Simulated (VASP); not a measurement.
# SiB4C (P4/mmm) in VASP: notebook

The runs below take SiB4C through single point, relaxation of cell and atoms, with PBE.

Everything below comes from runs of VASP 6.6.1. Logs are shortened: lines on timing, memory, paths and dates and some standing lists are left out, and cuts for length are marked.

### 1 The cell of the first run

Symmetry: P4/mmm, No. 123, tetragonal system. Conventional cell: a = 3.156 Å, b = 3.156 Å, c = 5.288 Å, α = 90.00°, β = 90.00°, γ = 90.00°. Si (site symmetry 4/mmm) has 10 B at 2.12 to 2.29 Å within 2.8 Å. Within 1.4 Å of B (site symmetry 4mm) lie 1 B at 1.05 Å. B (site symmetry 4mm) has 1 B at 1.05 Å within 1.4 Å. C (site symmetry 4/mmm) has 10 B at 2.12 to 2.29 Å within 2.8 Å.

The cell was generated, and may not be a known phase.

### 2 Single point, PBE

Contents of INCAR:

```
  ALGO = Normal
  EDIFF = 1E-6
  ENCUT = 520
  GGA = PE
  ISIF = 2
  ISMEAR = 0
  LASPH = True
  LCHARG = False
  LREAL = False
  LWAVE = False
  NBANDS = 19
  NELM = 60
  PREC = Accurate
  SIGMA = 0.1
```

Contents of KPOINTS:

```
k-points
0
Gamma
  6 6 4
```

Contents of POSCAR:

```
SiB4C
1.0
    3.1560375600      0.0000000000      0.0000000000
    0.0000000000      3.1560375600      0.0000000000
    0.0000000000      0.0000000000      5.2883065800
Si B C
1 4 1
Direct
    0.0000000000      0.0000000000      0.0000000000
    0.0000000000      0.0000000000      0.5993260100
    0.5000000000      0.5000000000      0.0993470000
    0.5000000000      0.5000000000      0.9006530000
    0.0000000000      0.0000000000      0.4006739900
    0.5000000000      0.5000000000      0.5000000000
```

Potentials or basis: VASP PAW PBE potentials, release 64 (Si, B, C).

On the command line:

```sh
> cat potpaw_PBE.64/Si/POTCAR potpaw_PBE.64/B/POTCAR potpaw_PBE.64/C/POTCAR > POTCAR
> mpirun -np 1 vasp_std > vasp.out
```

OUTCAR:

```text
EDIFF = 1E-6
   ENCUT = 520
   GGA = PE
   ISIF = 2
   ISMEAR = 0
   LASPH = True
   LREAL = False
   NELM = 60
   PREC = Accurate

 ion  position               nearest neighbor table
   1  0.000  0.000  0.000-   2 2.12   5 2.12   4 2.29   3 2.29   3 2.29   4 2.29   3 2.29   4 2.29
                             3 2.29   4 2.29
   2  0.000  0.000  0.599-   5 1.05   1 2.12
   3  0.500  0.500  0.099-   4 1.05   6 2.12   1 2.29   1 2.29   1 2.29   1 2.29
   4  0.500  0.500  0.901-   3 1.05   6 2.12   1 2.29   1 2.29   1 2.29   1 2.29
   5  0.000  0.000  0.401-   2 1.05   1 2.12
   6  0.500  0.500  0.500-   3 2.12   4 2.12

 -----------------------------------------------------------------------------
|                                                                             |
|           W    W    AA    RRRRR   N    N  II  N    N   GGGG   !!!           |
|           W    W   A  A   R    R  NN   N  II  NN   N  G    G  !!!           |
|           W    W  A    A  R    R  N N  N  II  N N  N  G       !!!           |
|           W WW W  AAAAAA  RRRRR   N  N N  II  N  N N  G  GGG   !            |
|           WW  WW  A    A  R   R   N   NN  II  N   NN  G    G                |
|           W    W  A    A  R    R  N    N  II  N    N   GGGG   !!!           |
|                                                                             |
|     The distance between some ions is very small. Please check the          |
|     nearest-neighbor list in the OUTCAR file.                               |
|     I HOPE YOU KNOW WHAT YOU ARE DOING!                                     |
|                                                                             |
 -----------------------------------------------------------------------------

  LATTYP: Found a simple tetragonal cell.
 ALAT       =     3.1560375600
 C/A-ratio  =     1.6756158567

  Lattice vectors:

 A1 = (   3.1560375600,   0.0000000000,   0.0000000000)
 A2 = (   0.0000000000,   3.1560375600,   0.0000000000)
 A3 = (   0.0000000000,   0.0000000000,   5.2883065800)

Analysis of symmetry for initial positions (statically):
=====================================================================
 Subroutine PRICEL returns:
 Original cell was already a primitive cell.

 Routine SETGRP: Setting up the symmetry group for a
 simple tetragonal supercell.

 Subroutine GETGRP returns: Found 16 space group operations
 (whereof 16 operations were pure point group operations)
 out of a pool of 16 trial point group operations.

The static configuration has the point symmetry D_4h.

Analysis of symmetry for dynamics (positions and initial velocities):
=====================================================================
 Subroutine PRICEL returns:
 Original cell was already a primitive cell.

 Routine SETGRP: Setting up the symmetry group for a
 simple tetragonal supercell.

 Subroutine GETGRP returns: Found 16 space group operations
 (whereof 16 operations were pure point group operations)
 out of a pool of 16 trial point group operations.

The dynamic configuration has the point symmetry D_4h.

 Subroutine INISYM returns: Found 16 space group operations
 (whereof 16 operations are pure point group operations),
 and found     1 'primitive' translations

----------------------------------------------------------------------------------------

                                     Primitive cell

  volume of cell :      52.6746

  direct lattice vectors                    reciprocal lattice vectors
     3.156037560  0.000000000  0.000000000     0.316853010  0.000000000  0.000000000
     0.000000000  3.156037560  0.000000000     0.000000000  0.316853010  0.000000000
     0.000000000  0.000000000  5.288306580     0.000000000  0.000000000  0.189096450

  length of vectors
     3.156037560  3.156037560  5.288306580     0.316853010  0.316853010  0.189096450

  position of ions in fractional coordinates (direct lattice)
     0.000000000  0.000000000  0.000000000
     0.000000000  0.000000000  0.599326010
     0.500000000  0.500000000  0.099347000
     0.500000000  0.500000000  0.900653000
     0.000000000  0.000000000  0.400673990
     0.500000000  0.500000000  0.500000000

  ion indices of the primitive-cell ions
   primitive index   ion index
                 1           1
                 2           2
                 3           3
                 4           4
                 5           5
                 6           6

----------------------------------------------------------------------------------------

 KPOINTS: k-points

Automatic generation of k-mesh.
 Grid dimensions read from file:
 generate k-points for:    6    6    4

 Generating k-lattice:

  Cartesian coordinates                     Fractional coordinates (reciprocal lattice)
     0.052808835  0.000000000  0.000000000     0.166666667  0.000000000  0.000000000
     0.000000000  0.052808835  0.000000000     0.000000000  0.166666667  0.000000000
     0.000000000  0.000000000  0.047274112     0.000000000  0.000000000  0.250000000

  Length of vectors
     0.052808835  0.052808835  0.047274112

  Shift w.r.t. Gamma in fractional coordinates (k-lattice)
     0.000000000  0.000000000  0.000000000

 Subroutine IBZKPT returns following result:
 ===========================================

 Found     30 irreducible k-points:

 Following reciprocal coordinates:
            Coordinates               Weight
  0.000000  0.000000  0.000000      1.000000
  0.166667  0.000000  0.000000      4.000000
  0.333333  0.000000  0.000000      4.000000
  0.500000  0.000000  0.000000      2.000000
  0.166667  0.166667  0.000000      4.000000
  0.333333  0.166667  0.000000      8.000000
[... 16 lines left out ...]
  0.333333  0.000000  0.500000      4.000000
  0.500000  0.000000  0.500000      2.000000
 [... further k-points ...]
   k-points           NKPTS =     30   k-points in BZ     NKDIM =     30   number of bands    NBANDS=     19
   number of dos      NEDOS =    301   number of ions     NIONS =      6
   total plane-waves  NPLWV =  23040
   dimension x,y,z NGX =    24 NGY =   24 NGZ =   40
   dimension x,y,z NGXF=    48 NGYF=   48 NGZF=   80
   ions per type =               1   4   1
   NGX,Y,Z   is equivalent  to a cutoff of  12.64, 12.64, 12.57 a.u.
   NGXF,Y,Z  is equivalent  to a cutoff of  25.28, 25.28, 25.15 a.u.
 SYSTEM =  unknown system
   PREC   = accura    normal or accurate (medium, high low for compatibility)
   ISTART =      0    job   : 0-new  1-cont  2-samecut
   ICHARG =      2    charge: 1-file 2-atom 10-const
   ISPIN  =      1    spin polarized calculation?
   LNONCOLLINEAR =      F non collinear calculations
   LSORBIT =      F    spin-orbit coupling
   LASPH  =      T    aspherical Exc in radial PAW
   ENCUT  =  520.0 eV  38.22 Ry    6.18 a.u.   5.87  5.87  9.83*2*pi/ulx,y,z
   NELM   =     60;   NELMIN=  2; NELMDL= -5     # of ELM steps
   EDIFF  = 0.1E-05   stopping-criterion for ELM
   LREAL  =      F    real-space projection
   EDIFFG = 0.1E-04   stopping-criterion for IOM
   NSW    =      0    number of steps for IOM
   IBRION =     -1    ionic relax: 0-MD 1-quasi-New 2-CG
   NFREE  =      0    steps in history (QN), initial steepest desc. (CG)
   ISIF   =      2    stress and relaxation
   ISYM   =      2    0-nonsym 1-usesym 2-fastsym
   POTIM  = 0.5000    time-step for ionic-motion
   TEBEG  =    0.0;   TEEND  =   0.0 temperature during run
   PSTRESS=    0.0 pullay stress
   NELECT =      20.0000    total number of electrons
   NUPDOWN=      -1.0000    fix difference up-down
   EMIN   =  10.00;   EMAX   =-10.00  energy-range for DOS
   EFERMI =   0.00;   METHOD = LEGACY
   ISMEAR =     0;   SIGMA  =   0.10  broadening in eV -4-tet -1-fermi 0-gaus
   EFERMI_NEDOS =   21; number of points for ismear=-14 and -15
   IALGO  =     38    algorithm
   IMIX   =      4    mixing-type and parameters
     AMIX     =   0.40;   BMIX     =  1.00
     AMIX_MAG =   1.60;   BMIX_MAG =  1.00
  volume/ion in A,a.u.               =       8.78        59.24
  Fermi-wavevector in a.u.,A,eV,Ry     =   1.185453  2.240182 19.120266  1.405300
  Thomas-Fermi vector in A             =   2.321647
   LORBIT       =      0    0 simple, 1 ext, 2 COOP (PROOUT), +10 PAW based schemes
   GGA     = PE    functional components
   LHFCALC =     F    Hartree Fock is set to
   AEXX    =    0.0000 exact exchange contribution
   IVDW    =     0    specifies the selected vdW correction
   LEPSILON=     F    determine dielectric tensor
   LRPA    =     F    only Hartree local field effects (RPA)
 non-spin polarized calculation
 Gauss-broadening in eV      SIGMA  =   0.10
  energy-cutoff  :      520.00
  volume of cell :       52.67
 maximum number of plane-waves:      1452
 NGX is ok and might be reduce to    24

 number of electron      20.0000001 magnetization

 Free energy of the ion-electron system (eV)
  ---------------------------------------------------
  ext. energy  EPLUGINS =         0.00000000
  ---------------------------------------------------
  free energy    TOTEN  =       -15.25992941 eV

  energy without entropy =      -15.25628842  energy(sigma->0) =      -15.25810891

 E-fermi :   6.8370     XC(G=0): -11.3653

 val. band max:        6.7735769330   @ k =   0.1667   0.1667   0.2500
 cond. band min:       6.9419621709   @ k =   0.5000   0.0000   0.5000
 fundamental gap:      0.1683852379
 Fermi energy:         6.8370018805

 k-point     1 :       0.0000    0.0000    0.0000
  band No.  band energies     occupation
      1      -8.3862      2.00000
      2      -5.4623      2.00000
      3      -2.0022      2.00000
      4       1.8686      2.00000
      5       1.8686      2.00000
      6       2.5863      2.00000
[... 11 lines left out ...]
     18      11.5607      0.00000
     19      16.0199      0.00000
[... 485 lines left out ...]
 k-point    24 :       0.5000    0.0000    0.5000
  band No.  band energies     occupation
      1      -5.0911      2.00000
      2      -4.5756      2.00000
      3      -4.4031      2.00000
      4      -3.1399      2.00000
      5       2.3951      2.00000
      6       2.8535      2.00000
[... 11 lines left out ...]
     18      14.7399      0.00000
     19      15.7605      0.00000

 [... further k-points ...]

------------------------ aborting loop because EDIFF is reached ----------------------------------------

  FORCE on cell =-STRESS in cart. coord.  units (eV):
  Direction    XX          YY          ZZ          XY          YZ          ZX
  --------------------------------------------------------------------------------------
  -------------------------------------------------------------------------------------
  Total        0.7321258      0.7321258     80.3070782      0.0000000     -0.0000000     -0.0000000
  in kB       22.2687259     22.2687259   2442.6624522      0.0000000     -0.0000000     -0.0000000
  external PRESSURE =     829.0666347 kB  Pullay stress =       0.0000000 kB

 VOLUME and BASIS-vectors are now :
 -----------------------------------------------------------------------------
  energy-cutoff  :      520.00
  volume of cell :       52.67
      direct lattice vectors                 reciprocal lattice vectors
     3.156037560  0.000000000  0.000000000     0.316853010  0.000000000  0.000000000
     0.000000000  3.156037560  0.000000000     0.000000000  0.316853010  0.000000000
     0.000000000  0.000000000  5.288306580     0.000000000  0.000000000  0.189096450

 POSITION                                       TOTAL-FORCE (eV/Angst)
 -----------------------------------------------------------------------------------
      0.00000      0.00000      0.00000         0.000000     -0.000000     -0.000000
      0.00000      0.00000      3.16942        -0.000000     -0.000000     49.461543
      1.57802      1.57802      0.52538         0.000000      0.000000     46.875503
      1.57802      1.57802      4.76293         0.000000     -0.000000    -46.875503
      0.00000      0.00000      2.11889        -0.000000      0.000000    -49.461543
      1.57802      1.57802      2.64415         0.000000     -0.000000     -0.000000
 -----------------------------------------------------------------------------------
    total drift:                                0.000000     -0.000000      0.000000

  FREE ENERGIE OF THE ION-ELECTRON SYSTEM (eV)
  ---------------------------------------------------
  free  energy   TOTEN  =       -15.2599294084 eV

  energy  without entropy=      -15.2562884162  energy(sigma->0) =      -15.25810891
```

Run time: 9.5 s. Hardware: 1 thread of Intel Xeon 6975P-C (Granite Rapids), shared host; peak memory 0.17 GiB.

What came out:

```yaml
Free_energy: -15.2599 eV
Pressure: 82.9 GPa
Largest_force: 49.462 eV/Å
Band_gap_on_the_k_mesh: zero (bands 10 and 11 overlap by 0.66 eV)
```

Forces on the atoms (eV/Å):
```
Si    0.000   0.000   0.000
B     0.000   0.000  49.462
B     0.000   0.000  46.876
B     0.000   0.000 -46.876
B     0.000   0.000 -49.462
C     0.000   0.000   0.000
```

Caveat: atoms lie so close that the PAW spheres overlap strongly, which falsifies energies and pressures; the stress differs along the axes, from 2 to 244 GPa; forces of over 1 eV/Å act on the atoms, so gaps and moduli don't describe the material at rest.

### 3 Single point, PBE

This run uses another cell than the first one, of 9.09 Å³/atom.

INCAR, as its differences from that of step 2:

```diff
@@ -11,3 +11,3 @@
   NBANDS = 19
-  NELM = 60
+  NELM = 80
   PREC = Accurate
```

KPOINTS is that of step 2.

Contents of POSCAR:

```
SiB4C
1.0
    3.2877754649      0.0000000000      0.0000000000
    0.0000000000      3.2877754649      0.0000000000
    0.0000000000      0.0000000000      5.0457482858
Si B C
1 4 1
Direct
    0.0000000000      0.0000000000      0.0000000000
    0.0000000000      0.0000000000      0.6489226036
    0.5000000000      0.5000000000      0.1871361922
    0.5000000000      0.5000000000      0.8128638078
    0.0000000000      0.0000000000      0.3510773964
    0.5000000000      0.5000000000      0.5000000000
```

Potentials or basis: VASP PAW PBE potentials, release 64 (Si, B, C).

On the command line:

```sh
> cat potpaw_PBE.64/Si/POTCAR potpaw_PBE.64/B/POTCAR potpaw_PBE.64/C/POTCAR > POTCAR
> mpirun -np 1 vasp_std > vasp.out
```

Wall time 8.8 s (1 thread of Intel Xeon 6975P-C (Granite Rapids), shared host); peak memory 0.17 GiB.

Results (log left out):

* Free energy: -32.9309 eV
* Pressure: -0.1 GPa
* Largest force: 0.026 eV/Å
* Band gap on the k mesh: zero (bands 10 and 11 overlap by 3.59 eV)

Forces on the atoms (eV/Å):
```
Si   0.000  0.000  0.000
B    0.000  0.000  0.013
B    0.000  0.000 -0.026
B    0.000  0.000  0.026
B    0.000  0.000 -0.013
C    0.000  0.000  0.000
```

Stress tensor (GPa, compression positive):
```
 0.12  0.00  0.00
 0.00  0.12  0.00
 0.00  0.00 -0.49
```

Levels at points of the mesh, in eV from the Fermi level:
```csv
k point,band 7,band 8,band 9,band 10,band 11,band 12,band 13,band 14
"(0.00, 0.00, 0.00)",-4.52,-3.78,0.27,0.27,0.33,0.33,3.00,3.58
"(0.50, 0.00, 0.00)",-2.83,-1.43,-0.74,-0.44,0.95,1.24,2.15,2.92
"(0.50, 0.50, 0.00)",-6.67,-6.43,-3.02,-3.02,-2.96,-2.96,4.88,5.00
"(0.00, 0.00, 0.50)",-4.27,-4.27,-3.13,-3.13,3.49,3.49,3.49,3.59
"(0.50, 0.00, 0.50)",-2.10,-1.53,-0.62,-0.60,-0.20,0.23,0.56,1.71
"(0.50, 0.50, 0.50)",-6.97,-6.97,-5.71,-4.46,2.39,2.56,2.56,4.21
```

### 4 Relaxation of cell and atoms, PBE

Contents of INCAR:

```
SYSTEM = SiB4C
  PREC = Accurate
  ENCUT = 600
  EDIFF = 1E-6
  ISMEAR = 0
  SIGMA = 0.1
  LREAL = .False.
  LASPH = .True.
  NELM = 80
  ALGO = Normal
  ISIF = 3
  LWAVE = .False.
  LCHARG = .False.
  GGA = PE
  IBRION = 2
  NSW = 90
  EDIFFG = -0.04
```

Contents of KPOINTS:

```
regular mesh
0
Gamma
  6 6 4
  0 0 0
```

Contents of POSCAR:

```
SiB4C
1.0
    3.1560375600      0.0000000000      0.0000000000
    0.0000000000      3.1560375600      0.0000000000
    0.0000000000      0.0000000000      5.2883065800
Si B C
1 4 1
Direct
    0.0000000000      0.0000000000      0.0000000000
    0.0000000000      0.0000000000      0.5993260100
    0.5000000000      0.5000000000      0.0993470000
    0.5000000000      0.5000000000      0.9006530000
    0.0000000000      0.0000000000      0.4006739900
    0.5000000000      0.5000000000      0.5000000000
```

On the command line:

```sh
> cat potpaw_PBE.64/Si/POTCAR potpaw_PBE.64/B/POTCAR potpaw_PBE.64/C/POTCAR > POTCAR
> mpirun -np 1 vasp_std > vasp.out
```

Run time: 9.8 min. Hardware: 1 thread of Intel Xeon 6975P-C (Granite Rapids), shared host; peak memory 0.19 GiB.

The run converged. Its results:

| Item | Value |
| --- | --- |
| Free energy | -35.1228 eV |
| Relaxed volume | 8.28 Å³/atom |
| Relaxed cell | a = 2.365 Å, b = 2.365 Å, c = 8.882 Å, α = 90.00°, β = 90.00°, γ = 90.00° |
| Space group after relaxing (to 0.1 Å) | P4/mmm (No. 123) |
| Pressure after relaxing | -0.3 GPa |
| Largest force after relaxing | 0.013 eV/Å |

Forces on the atoms (eV/Å):
```
Si   0.000  0.000  0.000
B    0.000  0.000 -0.005
B    0.000  0.000 -0.013
B    0.000  0.000  0.013
B    0.000  0.000  0.005
C    0.000  0.000  0.000
```

Stress tensor (GPa, compression positive):
```
-0.23  0.00  0.00
 0.00 -0.23  0.00
 0.00  0.00 -0.51
```

Final structure:
```
Si B C
1.0
     2.36483    0.00000    0.00000
     0.00000    2.36483    0.00000
     0.00000    0.00000    8.88186
Si B C
1 4 1
Direct
  0.00000 0.00000 0.00000
  0.00000 0.00000 0.22998
  0.50000 0.50000 0.67287
  0.50000 0.50000 0.32713
  0.00000 0.00000 0.77002
  0.50000 0.50000 0.50000
```

Levels at points of the mesh, in eV from the Fermi level:
| k point | band 7 | band 8 | band 9 | band 10 | band 11 | band 12 | band 13 | band 14 |
| --- | --- | --- | --- | --- | --- | --- | --- | --- |
| (0.00, 0.00, 0.00) | -0.84 | 1.72 | 1.72 | 2.80 | 2.80 | 5.20 | 5.20 | 8.18 |
| (0.50, 0.00, 0.00) | -5.47 | -4.87 | -3.77 | -3.01 | 3.16 | 4.02 | 4.11 | 7.76 |
| (0.50, 0.50, 0.00) | -3.01 | -2.37 | -2.37 | -1.86 | -0.60 | -0.23 | -0.23 | -0.08 |
| (0.00, 0.00, 0.50) | 0.46 | 1.74 | 1.74 | 2.77 | 2.77 | 5.25 | 5.25 | 5.64 |
| (0.50, 0.00, 0.50) | -6.42 | -5.10 | -4.11 | -1.65 | 2.26 | 3.35 | 4.11 | 7.83 |
| (0.50, 0.50, 0.50) | -3.00 | -1.92 | -1.62 | -1.62 | -1.24 | -1.24 | -0.40 | 0.65 |

Caveat: the highest band isn't always empty, so the run may have too few bands; a cell axis changed by over 15 % at a fixed basis, so the end point is rough.

### 5 Overview

| task | cell | cutoff (eV) | gap on the mesh (eV) | pressure (GPa) | largest force (eV/Å) |
| --- | --- | --- | --- | --- | --- |
| single point | a = 3.156, b = 3.156, c = 5.288 Å, 6 atoms, atomic positions A | 520 | none | 82.9 | 49.46 |
| single point | a = 3.288, b = 3.288, c = 5.046 Å, 6 atoms, atomic positions B | 520 | none | -0.1 | 0.03 |
| relaxation of cell and atoms | relaxed from a = 3.156, b = 3.156, c = 5.288 Å, 6 atoms, atomic positions A | 600 | - | -0.3 | 0.01 |

Alike in all rows: level PBE; potentials or basis VASP PAW PBE potentials, release 64 (Si, B, C); no spin polarisation; k mesh 6 × 6 × 4; smearing gaussian 0.1 eV.

Caveats: atoms lie so close that the PAW spheres overlap strongly, which falsifies energies and pressures (at least some runs); the stress differs along the axes, from 2 to 244 GPa (at least some runs); forces of over 1 eV/Å act on the atoms, so gaps and moduli don't describe the material at rest (at least some runs); the highest band isn't always empty, so the run may have too few bands (at least some runs); a cell axis changed by over 15 % at a fixed basis, so the end point is rough (at least some runs).

Absolute energies hang on the potentials; compare differences alone.

The gap in the log of VASP goes by the Fermi energy; the results here count the filled bands.

Follow-up:

The output of one of the VASP runs behind these results (SiB4C, PBE, 6×6×4 mesh) holds a warning:

```
Your highest band is occupied at some k-points! Unless you are
performing a calculation for an insulator or semiconductor, without
unoccupied bands, you have included TOO FEW BANDS!! Please increase
the parameter NBANDS in file INCAR to ensure that the highest band
is unoccupied at all k-points. It is always recommended to include
a few unoccupied bands to accelerate the convergence of
molecular-dynamics runs (even for insulators or semiconductors),
since the presence of unoccupied bands improves wavefunction
prediction and helps to suppress 'band-crossings'.
```

With 14 bands the highest one wasn't always empty. A run without an empty band can't tell whether further states should be occupied, and if they should, its results are off.

The run was repeated with this line in the INCAR, all else as before:

```
NBANDS = 20
```

The warning no longer appears.

|  | first run | second run |
| --- | --- | --- |
| energy per atom, σ → 0 (eV) | -5.8532 | -5.5096 |
| relaxed volume per atom (Å³) | 8.28 | 8.03 |
| relaxed length of the first cell vector (Å) | 2.365 | 2.964 |
| relaxed length of the third cell vector (Å) | 8.882 | 5.485 |

The two relaxations end in noticeably different cells, so the difference may come largely from reaching another minimum, and not from the setting alone. The second run's values belong to that other cell.

Both runs used VASP 6.6.1, the later one in a build with local bug fixes that don't change this comparison. The second took 10 min on one core of an Intel Xeon 6975P-C, on a shared host.
